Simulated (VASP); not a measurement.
# Pt (C2/m) in VASP: a series of runs, part 2 of 2

VASP 6.6.1. The steps go on from the part before.

## Step 5: Single point, PBE

This run uses another cell than the first one, of 16.25 Å³/atom, 0.885 times its volume.

INCAR reads:

```
SYSTEM = Pt
ALGO = Fast ; EDIFF = 1E-6
ENCUT = 520 ; GGA = PE
ISIF = 2 ; ISMEAR = 0
LASPH = .True. ; LCHARG = .False.
LREAL = .False. ; LWAVE = .False.
NBANDS = 28 ; NELM = 100
PREC = Accurate ; SIGMA = 0.1
```

KPOINTS reads:

```
k-points
0
Gamma
  21 21 6
  0 0 0
```

POSCAR reads:

```
Pt
1.0
    2.7429217211      0.0000000000      0.0000000000
   -1.3714608605      2.3754398910      0.0000000000
    0.0000000000      0.0000000000      9.9778484950
Pt
4
Direct
    0.3333333333      0.6666666667      0.1189202386
    0.6666666667      0.3333333333      0.6189202386
    0.3333333333      0.6666666667      0.3810797614
    0.6666666667      0.3333333333      0.8810797614
```

Potentials or basis: VASP PAW PBE potentials, release 64 (Pt).

Started as:

```
> cat potpaw_PBE.64/Pt/POTCAR > POTCAR
> mpirun -np 1 vasp_std > vasp.out
```

OUTCAR:

```text
SYSTEM = Pt
   EDIFF = 1E-6
   ENCUT = 520
   GGA = PE
   ISIF = 2
   ISMEAR = 0
   LASPH = .True.
   LREAL = .False.
   NELM = 100
   PREC = Accurate

 ion  position               nearest neighbor table
   1  0.333  0.667  0.119-   3 2.62   4 2.85   4 2.85   4 2.85
   2  0.667  0.333  0.619-   4 2.62   3 2.85   3 2.85   3 2.85
   3  0.333  0.667  0.381-   1 2.62   2 2.85   2 2.85   2 2.85
   4  0.667  0.333  0.881-   2 2.62   1 2.85   1 2.85   1 2.85

  LATTYP: Found a hexagonal cell.
 ALAT       =     2.7429217211
 C/A-ratio  =     3.6376716179

  Lattice vectors:

 A1 = (   2.7429217211,   0.0000000000,   0.0000000000)
 A2 = (  -1.3714608605,   2.3754398910,   0.0000000000)
 A3 = (   0.0000000000,   0.0000000000,   9.9778484950)

Analysis of symmetry for initial positions (statically):
=====================================================================
 Subroutine PRICEL returns:
 Original cell was already a primitive cell.

 Routine SETGRP: Setting up the symmetry group for a
 hexagonal supercell.

 Subroutine GETGRP returns: Found 24 space group operations
 (whereof 12 operations were pure point group operations)
 out of a pool of 24 trial point group operations.

The static configuration has the point symmetry D_3d.
 The point group associated with its full space group is D_6h.

Analysis of symmetry for dynamics (positions and initial velocities):
=====================================================================
 Subroutine PRICEL returns:
 Original cell was already a primitive cell.

 Routine SETGRP: Setting up the symmetry group for a
 hexagonal supercell.

 Subroutine GETGRP returns: Found 24 space group operations
 (whereof 12 operations were pure point group operations)
 out of a pool of 24 trial point group operations.

The dynamic configuration has the point symmetry D_3d.
 The point group associated with its full space group is D_6h.

 Subroutine INISYM returns: Found 24 space group operations
 (whereof 12 operations are pure point group operations),
 and found     1 'primitive' translations

----------------------------------------------------------------------------------------

                                     Primitive cell

  volume of cell :      65.0121

  direct lattice vectors                    reciprocal lattice vectors
     2.742921721  0.000000000  0.000000000     0.364574750  0.210487330  0.000000000
    -1.371460861  2.375439891  0.000000000     0.000000000  0.420974660  0.000000000
     0.000000000  0.000000000  9.977848495     0.000000000  0.000000000  0.100222007

  length of vectors
     2.742921721  2.742921721  9.977848495     0.420974660  0.420974660  0.100222007

  position of ions in fractional coordinates (direct lattice)
     0.333333333  0.666666667  0.118920239
     0.666666667  0.333333333  0.618920239
     0.333333333  0.666666667  0.381079761
     0.666666667  0.333333333  0.881079761

  ion indices of the primitive-cell ions
   primitive index   ion index
                 1           1
                 2           2
                 3           3
[... 22 lines left out ...]

 Subroutine IBZKPT returns following result:
 ===========================================

 Found    192 irreducible k-points:

 Following reciprocal coordinates:
            Coordinates               Weight
  0.000000  0.000000  0.000000      1.000000
  0.047619  0.000000  0.000000      6.000000
  0.095238  0.000000  0.000000      6.000000
  0.142857  0.000000  0.000000      6.000000
  0.190476  0.000000  0.000000      6.000000
  0.238095  0.000000  0.000000      6.000000
[... 16 lines left out ...]
  0.142857  0.095238  0.000000     12.000000
  0.190476  0.095238  0.000000     12.000000
 [... further k-points ...]
   k-points           NKPTS =    192   k-points in BZ     NKDIM =    192   number of bands    NBANDS=     28
   number of dos      NEDOS =    301   number of ions     NIONS =      4
   total plane-waves  NPLWV =  32000
   dimension x,y,z NGX =    20 NGY =   20 NGZ =   80
   dimension x,y,z NGXF=    40 NGYF=   40 NGZF=  160
   ions per type =               4
   NGX,Y,Z   is equivalent  to a cutoff of  12.12, 12.12, 13.33 a.u.
   NGXF,Y,Z  is equivalent  to a cutoff of  24.24, 24.24, 26.66 a.u.
 SYSTEM =  Pt
   PREC   = accura    normal or accurate (medium, high low for compatibility)
   ISTART =      0    job   : 0-new  1-cont  2-samecut
   ICHARG =      2    charge: 1-file 2-atom 10-const
   ISPIN  =      1    spin polarized calculation?
   LNONCOLLINEAR =      F non collinear calculations
   LSORBIT =      F    spin-orbit coupling
   LASPH  =      T    aspherical Exc in radial PAW
   ENCUT  =  520.0 eV  38.22 Ry    6.18 a.u.   5.10  5.10 18.55*2*pi/ulx,y,z
   NELM   =    100;   NELMIN=  2; NELMDL= -5     # of ELM steps
   EDIFF  = 0.1E-05   stopping-criterion for ELM
   LREAL  =      F    real-space projection
   EDIFFG = 0.1E-04   stopping-criterion for IOM
   NSW    =      0    number of steps for IOM
   IBRION =     -1    ionic relax: 0-MD 1-quasi-New 2-CG
   NFREE  =      0    steps in history (QN), initial steepest desc. (CG)
   ISIF   =      2    stress and relaxation
   ISYM   =      2    0-nonsym 1-usesym 2-fastsym
   POTIM  = 0.5000    time-step for ionic-motion
   TEBEG  =    0.0;   TEEND  =   0.0 temperature during run
   PSTRESS=    0.0 pullay stress
   NELECT =      40.0000    total number of electrons
   NUPDOWN=      -1.0000    fix difference up-down
   EMIN   =  10.00;   EMAX   =-10.00  energy-range for DOS
   EFERMI =   0.00;   METHOD = LEGACY
   ISMEAR =     0;   SIGMA  =   0.10  broadening in eV -4-tet -1-fermi 0-gaus
   EFERMI_NEDOS =   21; number of points for ismear=-14 and -15
   IALGO  =     68    algorithm
   IMIX   =      4    mixing-type and parameters
     AMIX     =   0.40;   BMIX     =  1.00
     AMIX_MAG =   1.60;   BMIX_MAG =  1.00
  volume/ion in A,a.u.               =      16.25       109.68
  Fermi-wavevector in a.u.,A,eV,Ry     =   1.392398  2.631251 26.378595  1.938772
  Thomas-Fermi vector in A             =   2.516145
   LORBIT       =      0    0 simple, 1 ext, 2 COOP (PROOUT), +10 PAW based schemes
   GGA     = PE    functional components
   LHFCALC =     F    Hartree Fock is set to
   AEXX    =    0.0000 exact exchange contribution
   IVDW    =     0    specifies the selected vdW correction
   LEPSILON=     F    determine dielectric tensor
   LRPA    =     F    only Hartree local field effects (RPA)
 non-spin polarized calculation
 RMM-DIIS sequential band-by-band and
 Gauss-broadening in eV      SIGMA  =   0.10
  energy-cutoff  :      520.00
  volume of cell :       65.01
 maximum number of plane-waves:      1769
   NGX = 11   NGY = 11   NGZ = 37

 number of electron      40.0000000 magnetization

 Free energy of the ion-electron system (eV)
  ---------------------------------------------------
  ext. energy  EPLUGINS =         0.00000000
  ---------------------------------------------------
  free energy    TOTEN  =       -24.09483512 eV

  energy without entropy =      -24.06103261  energy(sigma->0) =      -24.07793386

 E-fermi :   9.9998     XC(G=0): -12.9970

 val. band max:        9.9987749315   @ k =   0.2857   0.1429   0.1667
 cond. band min:      10.0010270809   @ k =   0.2857   0.1429   0.5000
 fundamental gap:      0.0022521494
 Fermi energy:         9.9997829205

 k-point     1 :       0.0000    0.0000    0.0000
  band No.  band energies     occupation
      1       0.4597      2.00000
      2       1.7582      2.00000
      3       2.1873      2.00000
      4       3.1031      2.00000
      5       4.8543      2.00000
      6       5.1513      2.00000
[... 733 lines left out ...]
     27      22.3573      0.00000
     28      23.3344      0.00000

 [... further k-points ...]

------------------------ aborting loop because EDIFF is reached ----------------------------------------

  FORCE on cell =-STRESS in cart. coord.  units (eV):
  Direction    XX          YY          ZZ          XY          YZ          ZX
  --------------------------------------------------------------------------------------
  -------------------------------------------------------------------------------------
  Total       -0.1920062     -0.1920062     -0.2216370     -0.0000000      0.0000000      0.0000000
  in kB       -4.7318564     -4.7318564     -5.4620844     -0.0000000      0.0000000      0.0000000
  external PRESSURE =      -4.9752657 kB  Pullay stress =       0.0000000 kB

 VOLUME and BASIS-vectors are now :
 -----------------------------------------------------------------------------
  energy-cutoff  :      520.00
  volume of cell :       65.01
      direct lattice vectors                 reciprocal lattice vectors
     2.742921721  0.000000000  0.000000000     0.364574750  0.210487330  0.000000000
    -1.371460861  2.375439891  0.000000000     0.000000000  0.420974660  0.000000000
     0.000000000  0.000000000  9.977848495     0.000000000  0.000000000  0.100222007

 POSITION                                       TOTAL-FORCE (eV/Angst)
 -----------------------------------------------------------------------------------
     -0.00000      1.58363      1.18657         0.000000      0.000000      0.007815
      1.37146      0.79181      6.17549         0.000000     -0.000000      0.007815
     -0.00000      1.58363      3.80236        -0.000000      0.000000     -0.007815
      1.37146      0.79181      8.79128        -0.000000     -0.000000     -0.007815
 -----------------------------------------------------------------------------------
    total drift:                               -0.000000      0.000000     -0.000000

  FREE ENERGIE OF THE ION-ELECTRON SYSTEM (eV)
  ---------------------------------------------------
  free  energy   TOTEN  =       -24.0948351159 eV

  energy  without entropy=      -24.0610326089  energy(sigma->0) =      -24.07793386
```

Run time: 4.3 min. Hardware: 1 thread of Intel Xeon Platinum 8259CL at 2.50GHz (Skylake/Cascade Lake), shared host; peak memory 0.37 GiB.

Results:

| Quantity | Value |
| --- | --- |
| Free energy | -24.0948 eV |
| Pressure | -0.5 GPa |
| Largest force | 0.008 eV/Å |
| Band gap on the k mesh | none (metal or under the smearing width) |

Forces in eV/Å, atoms in the order of the input:
```
Pt   0.000  0.000  0.008
Pt   0.000  0.000  0.008
Pt   0.000  0.000 -0.008
Pt   0.000  0.000 -0.008
```

The run has no spin-orbit coupling, so splittings on Pt are missing.

## Step 6: Single point, PBE (random cell with space group Fmm2 (No. 42))

INCAR reads:

```
SYSTEM = Pt
PREC     = Accurate       ! precision mode
ENCUT    = 520            ! plane-wave cutoff, eV
EDIFF    = 1E-6           ! SCF threshold, eV
ISMEAR   = 0              ! smearing method
SIGMA    = 0.1            ! smearing width, eV
LREAL    = .False.        ! projectors in reciprocal space
LASPH    = .True.         ! aspherical terms in the spheres
NELM     = 100            ! most SCF steps
ALGO     = Normal         ! electronic algorithm
ISIF     = 2              ! what is computed and relaxed
LWAVE    = .False.        ! write WAVECAR
LCHARG   = .False.        ! write CHGCAR
GGA      = PE             ! functional
NBANDS   = 33             ! bands
```

KPOINTS reads:

```
regular mesh
0
Gamma
  4 4 4
  0 0 0
```

POSCAR reads:

```
Pt
1.0
    0.0000000000      4.6113222541      2.5008804112
    3.9956533051      0.0000000000      2.5008804112
    3.9956533051      4.6113222541      0.0000000000
Pt
5
Direct
    0.6393794963      0.2945833845      0.3606205037
    0.2945833845      0.6393794963      0.7054166155
    0.8929794230      0.4400487737      0.5599512263
    0.4400487737      0.8929794230      0.1070205770
    1.0046989225      1.0046989225     -0.0046989225
```

Potentials or basis: VASP PAW PBE potentials, release 64 (Pt).

Started as:

```
> cat potpaw_PBE.64/Pt/POTCAR > POTCAR
> mpirun -np 1 vasp_std > vasp.out
```

It took 35 s on 1 thread of Intel Xeon 6975P-C (Granite Rapids), shared host; peak memory 0.26 GiB.

The run converged. Its results:

```yaml
Free_energy: -28.3697 eV
Pressure: -0.5 GPa
Largest_force: 0.013 eV/Å
Band_gap_on_the_k_mesh: none (metal or under the smearing width)
```

Forces in eV/Å, atoms in the order of the input:
```
Pt   0.002  0.000  0.012
Pt  -0.002  0.000  0.012
Pt   0.000  0.009 -0.005
Pt   0.000 -0.009 -0.005
Pt   0.000  0.000 -0.013
```

Stress tensor (GPa, compression positive):
```
-0.37  0.00  0.00
 0.00 -0.50  0.00
 0.00  0.00 -0.48
```

Levels at points of the mesh, in eV from the Fermi level:
```tsv
k point	band 23	band 24	band 25	band 26	band 27	band 28
(0.00, 0.00, 0.00)	-0.46	-0.09	0.10	0.18	1.37	4.59
(0.50, 0.00, 0.00)	-0.68	-0.30	-0.11	0.08	0.40	1.70
(0.50, 0.50, 0.00)	-0.45	-0.26	0.15	0.18	0.44	1.12
(0.50, 0.00, 0.50)	-0.70	-0.43	-0.39	0.10	0.28	2.80
(0.00, 0.50, 0.50)	-0.23	-0.21	-0.15	0.03	0.40	1.21
```

Caveat: the k mesh is coarse (spacing up to 0.41 Å⁻¹), so the values aren't converged.

## Step 7: Overview

| task | cell | k mesh | cutoff (eV) | mesh quality | gap on the mesh (eV) | pressure (GPa) | largest force (eV/Å) |
| --- | --- | --- | --- | --- | --- | --- | --- |
| single point | C2/m, 18.37 Å³/atom | 6 × 6 × 4 | 520 | not flagged | none | 139.2 | 69.98 |
| single point | P6_3/mmc, 16.21 Å³/atom | 9 × 9 × 2 | 520 | not flagged | none | -0.4 | 0.03 |
| relaxation of cell and atoms | relaxed | 9 × 9 × 2 | 600 | not flagged | - | -0.2 | 0.03 |
| single point | P6_3/mmc, 16.25 Å³/atom | 21 × 21 × 6 | 520 | not flagged | none | -0.5 | 0.01 |
| single point | random cell with space group Fmm2 (No. 42) | 4 × 4 × 4 | 520 | coarse | none | -0.5 | 0.01 |

Alike in all rows: level PBE; potentials or basis VASP PAW PBE potentials, release 64 (Pt); no spin polarisation; smearing gaussian 0.1 eV.

Caveats: some runs use coarse meshes; the pressure on the cell as given is tens of GPa (some runs); forces of over 1 eV/Å show positions far from the minimum, so gaps and moduli don't describe the material at rest (some runs); the bands computed are all filled at some k points, so no gap is given (some runs).

Absolute energies hang on the potentials; compare differences alone.

A closer look at the VASP input:

The output of one of the VASP runs behind these results (Pt, PBE, 9×9×2 mesh; its input isn't in this part, but step 7 uses its results) holds a warning:

```
Your highest band is occupied at some k-points! Unless you are
performing a calculation for an insulator or semiconductor, without
unoccupied bands, you have included TOO FEW BANDS!! Please increase
the parameter NBANDS in file INCAR to ensure that the highest band
is unoccupied at all k-points. It is always recommended to include
a few unoccupied bands to accelerate the convergence of
molecular-dynamics runs (even for insulators or semiconductors),
since the presence of unoccupied bands improves wavefunction
prediction and helps to suppress 'band-crossings'.
```

With 24 bands the highest one wasn't always empty. A run without an empty band can't tell whether further states should be occupied, and if they should, its results are off.

So the calculation was run again with this line in the INCAR, and nothing else changed:

```
NBANDS = 34
```

The warning no longer appears.

|  | first run | second run |
| --- | --- | --- |
| energy per atom, σ → 0 (eV) | -6.0459 | -6.0459 |
| relaxed volume per atom (Å³) | 16.21 | 16.21 |
| relaxed length of the first cell vector (Å) | 2.734 | 2.734 |
| relaxed length of the third cell vector (Å) | 10.017 | 10.017 |

Here the values hardly move, which could only be known by checking.

Both runs used VASP 6.6.1, the later one in a build with local bug fixes. The second took 102 s on one core of an Intel Xeon 6975P-C, on a shared host.
